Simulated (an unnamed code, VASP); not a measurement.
# Te2Mo: VASP beside the unnamed code

One calculation is typed for both programs; each brings its own data sets. How far apart do they land? The cell is taken from a series of runs on this material, whose earlier steps may have relaxed, scaled, displaced or heated it; both programs get it as it stands.

Program: the unnamed code. Level of theory: plane waves, with VASP 6.6.1 beside it; PBEsol. Results are calculated unless marked as measured.

### 1. Starting point

The cell holds 3 atoms: 1 Mo and 2 Te. Cell: a = 3.395 Å, b = 3.421 Å, c = 30.424 Å, α = 90.0°, β = 90.0°, γ = 119.8°. Vacuum lies along c.

Structure file:

```cif
data_structure
_symmetry_space_group_name_H-M 'P 1'
_symmetry_Int_Tables_number 1
_cell_length_a 3.3953
_cell_length_b 3.4211
_cell_length_c 30.4240
_cell_angle_alpha 90.000
_cell_angle_beta 90.000
_cell_angle_gamma 119.751
_cell_volume 306.81
loop_
_atom_site_label
_atom_site_type_symbol
_atom_site_fract_x
_atom_site_fract_y
_atom_site_fract_z
_atom_site_occupancy
Mo1 Mo 0.00000 0.00000 0.32869 1
Te2 Te 0.33229 0.66458 0.39023 1
Te3 Te 0.66771 0.33542 0.26714 1
```

### 2. The unnamed code: zone-centre phonons, PBEsol

The unnamed code runs on its PAW soft_1 files.

Second derivatives magnify differences that forces hide, and they need a tight electronic threshold.

File input.yaml:

```yaml
crystal:
  lattice:
    - [3.3953067988, 0.0, 0.0]
    - [-1.6976533994, 2.9701231731, 0.0]
    - [0.0, 0.0, 30.424]
  atoms:
    - { symbol: Mo, position: [0.0, 0.0, 0.328687878] }
    - { symbol: Te, position: [0.3322898604, 0.6645797208, 0.3902319] }
    - { symbol: Te, position: [0.6677101396, 0.3354202792, 0.267143856] }
  periodic: [true, true, false]
kpoints:
  mp_grid: { grid: [15, 15, 1] }
hamiltonian:
  xc: pbesol
  pseudopotentials: { kind: paw, paw: { folder: soft_1 }, xc_functional: pbe }
scf:
  occupations: { method: methfessel_paxton, width: 0.2 }
output:
  eigenvalues: true
phonons:
  method: dfpt
```

The run is started by

```bash
> dft run input.yaml --threads 4 --pin off --max-ram 16384MiB --backend cpu --events-out ev --progress --plain --runs-dir out
```

Numbers of over 12 decimals in the logs are rounded to 6 here.

The program printed:

```text
Warning: crystal.symmetry: narrowed to the stabiliser of the run's FFT grids — unitary ops 4 → 2. A phonons.method: dfpt run fills in the rows of the dynamical matrix that it does not solve by its symmetry operations, which is exact only for operations that map its FFT grids onto themselves: filled in by any other, the frequencies could depend on the order in which like atoms are typed, or, by more than the grids' own error, on where the crystal sits among the grids' points. Excluded: 2 operations. The run can therefore solve more perturbations, solve them on more k-points, or both, and cost more. [rest of the remark cut]
Engine: dft, aarch64-unknown-linux-gnu
Pseudopotentials: kind: paw
Pseudopotential: Mo, paw, valence charge 14, recommended cutoff 420 eV (normal), soft_1/Mo.paw
Pseudopotential: Te, paw, valence charge 16, recommended cutoff 420 eV (normal), soft_1/Te.paw
Functional definition: PBEsol
  exchange = pbesol_x
  correlation = pbesol_c
Crystal: 3 atoms, lattice volume = 306.810 Å³
Basis set: ecut = 420 eV, 5985 PW (Γ), exchange–correlation on 48×48×432 points (8 copies of the dense FFT grid, shifted against one another)
Bands: 28, of which v1, the nominal top of the filled ones, is band 23 counted from 1 (22 counted from 0)
Symmetry: 4 space group operations
k-points: 64 of 225 (irreducible under 2 space group operations, time reversal used)
Non-local potential: Mo, projectors of the file, l = 0: 3, l = 1: 2, l = 2: 2, l = 3: 1
Non-local potential: Te, projectors of the file, l = 0: 2, l = 1: 2, l = 2: 2, l = 3: 1
PAW form: soft (Blöchl's): semilocal exchange-correlation on the pseudo side does not see the compensation charge
PAW frozen core: Mo, regenerated for the run's functional, and the local potential with it (the file was generated under x = pbe(κ = 0.804, μ = 0.219515), c = pbe(β = 0.066725))
PAW frozen core: Te, regenerated for the run's functional, and the local potential with it (the file was generated under x = pbe(κ = 0.804, μ = 0.219515), c = pbe(β = 0.066725))
PAW one-centre angular grid: Mo, 590 points (default); XC on 64 Gauss nodes
PAW one-centre angular grid: Te, 590 points (default); XC on 64 Gauss nodes
Initial density: superposition of atomic densities (neutral atoms: chi_scale 0, normalization atom)
Initial wavefunctions: pseudopotential atomic-orbital guess
Functional: x = pbesol(κ = 0.804, μ = 0.123457), c = pbesol(β = 0.046)
SCF iter   1: F=—  HF=-18701.699475 eV  |F-HF|=—  |Δ(HF+E_count)|=         —  Δρ=2.36e-2  dr2=2.35e0  ethr=3.10e-3  ⟨swp⟩=15.9  Hψ=13893  notcnv=0
preconditioner: auto → LDOS  [metal: Δε(μ)=0.012 eV  Ē_g=7.772 eV  σ=0.200 eV  W_gap=0.05  n_scr=18 (ndim 8)  ℏωp=9.0 eV  f_vac=0.735  D(μ)=0.73/eV (n_scr^D=6)  β→1.0]
SCF iter   2: F=—  HF=-18701.673843 eV  |F-HF|=—  |Δ(HF+E_count)|=   2.56e-2  S|Δr|=    0.00e0  Δρ=2.45e-2  dr2=2.72e0  ethr=3.10e-3  ⟨swp⟩=4.3  Hψ=5096  notcnv=0  defer=7
SCF iter   3: F=—  HF=-18700.991248 eV  |F-HF|=—  |Δ(HF+E_count)|=   6.83e-1  S|Δr|=    0.00e0  Δρ=3.66e-3  dr2=7.62e-2  ethr=3.10e-3  ⟨swp⟩=3.9  Hψ=4911  notcnv=0  defer=8
SCF iter   4: F=—  HF=-18700.978877 eV  |F-HF|=—  |Δ(HF+E_count)|=   1.24e-2  S|Δr|=    0.00e0  Δρ=8.48e-4  dr2=8.37e-3  ethr=1.66e-4  ⟨swp⟩=2.7  Hψ=3092  notcnv=0  defer=4
SCF iter   5: F=—  HF=-18700.977214 eV  |F-HF|=—  |Δ(HF+E_count)|=   1.66e-3  S|Δr|=    0.00e0  Δρ=2.28e-4  dr2=2.47e-4  ethr=1.82e-5  ⟨swp⟩=4.1  Hψ=4431  notcnv=0  defer=4
SCF iter   6: F=—  HF=-18700.977246 eV  |F-HF|=—  |Δ(HF+E_count)|=   3.19e-5  S|Δr|=    0.00e0  Δρ=5.73e-5  dr2=5.77e-6  ethr=5.38e-7  ⟨swp⟩=3.7  Hψ=3836  notcnv=0  defer=4
SCF iter   7: F=—  HF=-18700.977257 eV  |F-HF|=—  |Δ(HF+E_count)|=   1.07e-5  S|Δr|=    0.00e0  Δρ=9.27e-6  dr2=1.90e-7  ethr=1.25e-8  ⟨swp⟩=3.6  Hψ=4171  notcnv=0  defer=4
SCF iter   8: F=—  HF=-18700.977248 eV  |F-HF|=—  |Δ(HF+E_count)|=   8.83e-6  S|Δr|=    0.00e0  Δρ=1.50e-6  dr2=5.55e-9  ethr=4.13e-10  ⟨swp⟩=4.0  Hψ=4322  notcnv=0  defer=5
SCF iter   9: F=—  HF=-18700.977248 eV  |F-HF|=—  |Δ(HF+E_count)|=   1.28e-8  S|Δr|=    0.00e0  Δρ=2.77e-7  dr2=6.38e-10  ethr=1.21e-11  ⟨swp⟩=3.7  Hψ=4248  notcnv=0  defer=5
SCF iter  10: F=—  HF=-18700.977248 eV  |F-HF|=—  |Δ(HF+E_count)|=   1.32e-9  S|Δr|=    0.00e0  Δρ=5.17e-8  dr2=1.14e-11  ethr=1.39e-12  ⟨swp⟩=3.4  Hψ=3609  notcnv=0  defer=5
SCF iter  11: F=-18700.977248 eV  HF=-18700.977248 eV  |F-HF|=1.46e-11  |Δ(HF+E_count)|=  3.24e-10  S|Δr|=    0.00e0  Δρ=1.67e-8  dr2=9.11e-13  ethr=1.00e-12  ⟨swp⟩=16.5  Hψ=14619  notcnv=0
SCF 1 converged in 11 iterations: F = -18700.977248 eV  dr2 = 9.11e-13
  greatest PAW one-centre occupation: 0.998 electrons in one spin orbital (limit 2), on the Mo atom at site 0 (counted from 0), in its partial waves of l = 0
DFPT response loops at Γ: preconditioner auto → none (partly filled bands, converged f_vac=0.739); β = 0.50; Broyden in place of MSR1
SCF converged after 11 iterations
Stability not checked: this state was not tested for a lower state beside it, because cold or Methfessel-Paxton smearing, or corrected tetrahedra, fill the levels in a way that the test cannot read (fill_not_monotonic; see scf.lower_state_search)
Free energy (F): -18700.977248 eV
Harris-Foulkes:  -18700.977248 eV  (|F-HF|=1.46e-11)
Internal energy: -18700.982385 eV  (E = F + TS)
E sigma→0 (E₀):  -18700.978532 eV
Entropy (-TS):   0.005137 eV (1.712 meV/atom)
Fermi energy:    -4.249288 eV
Step filling:    the computed levels leave a gap of 0.0081 eV = 0.0 smearing widths at the electron count; against every level under it full and every level over it empty, smearing changes F+E_penalty+E_count by +2.097 meV and its σ→0 estimate by +0.813 meV
--- Per-component energies (eV) ---
  E_band       = -1362.860034
  E_kinetic    = 769.746288
  E_local      = -112305.115870  (includes V_loc(G=0)·N_el)
  E_nonlocal   = 289.123644
  E_hartree    = 55631.308607
  E_xc         = -418.774936
  E_vxc        = -423.726383  (∫ρ·V_xc dr)
  E_paw        = -12343.013689  (= ΣΔE_a)
  E_vpaw       = -955.505040  (= ΣTr[D̂ρ^β])
  E_aug_tail   = 0.000217  (compensation charges beyond the density's cutoff)
  E_ewald      = 49674.784432
  E_core_change = 0.958922  (= ΣΔE_core)
  E_smearing   = 0.005137  (= −TS)
  E_closure    = -0.000000  (closes the sum)
  Σ components = -18700.977248   (vs F -18700.977248, Δ=0.00e0)
--- Band table (eV; the first three rows and the last of 64) ---
  k-point 0: bands = [... 19 lower, -6.5450, -5.7887, -4.9812, -4.9026, -2.4821, -2.3724, -0.6792, -0.4397, ... 1 higher]
  k-point 1: bands = [... 19 lower, -6.5089, -5.7848, -5.0998, -4.9814, -2.8124, -2.3629, -0.8864 (-0.8865°), -0.5829, ... 1 higher]
  k-point 2: bands = [... 19 lower, -6.4400, -5.8793, -5.4229, -5.1484, -3.3747, -2.3960, -1.7735, -0.6885, ... 1 higher]
  k-point 63: bands = [... 19 lower, -7.7854, -7.5314, -6.7618, -4.4969, -4.1328, -3.0611, -2.7393, -1.0916, ... 1 higher]
  ° read free of the cell's end (the report's vacuum.weakly_bound_levels)
--- Phonons (Γ-DFPT): 9 representative perturbations + reference, on 64 of 225 k-points (Σ response iterations 36) ---
  ASR residual: 1.023e-4 → 0.000e0 eV/Å²; symmetrization residual: 5.298e-5 eV/Å²
  The last average, over the group as it would stand without the narrowing to the FFT grids, took up to 1.014e-5 eV/Å² of the zone centre's force constants
  ASR residual per site (eV/Å²): 1.02e-4 4.88e-5 5.12e-5
  Γ frequencies (cm⁻¹): 0.00 0.00 0.00 112.40 112.85 163.80 180.93 183.10 248.43
  non-analytic LO–TO correction: not included (Born effective charges unavailable; polar crystals: no LO–TO splitting at Γ)
```

Run time: 2.5 min. Hardware: 4 threads of Arm Neoverse V1, shared host; peak memory 2 GiB.

(Part 1 of 3 ends here.)

[Lines on the potential files, build, host, timing and source positions are cut from VASP's logs without a mark.]

[Logs are printed without paths, hosts, clocks, repeated set-up lines and the standing remarks that a program may print on its own settings, such as how far it seeks lower states.]

[Hosts, paths, dates, database ids (printed as entryN), source tags and the programs' standing remarks are cut or masked in the printed files.]

[VASP runs that did not converge can be left out without a line of their own.]
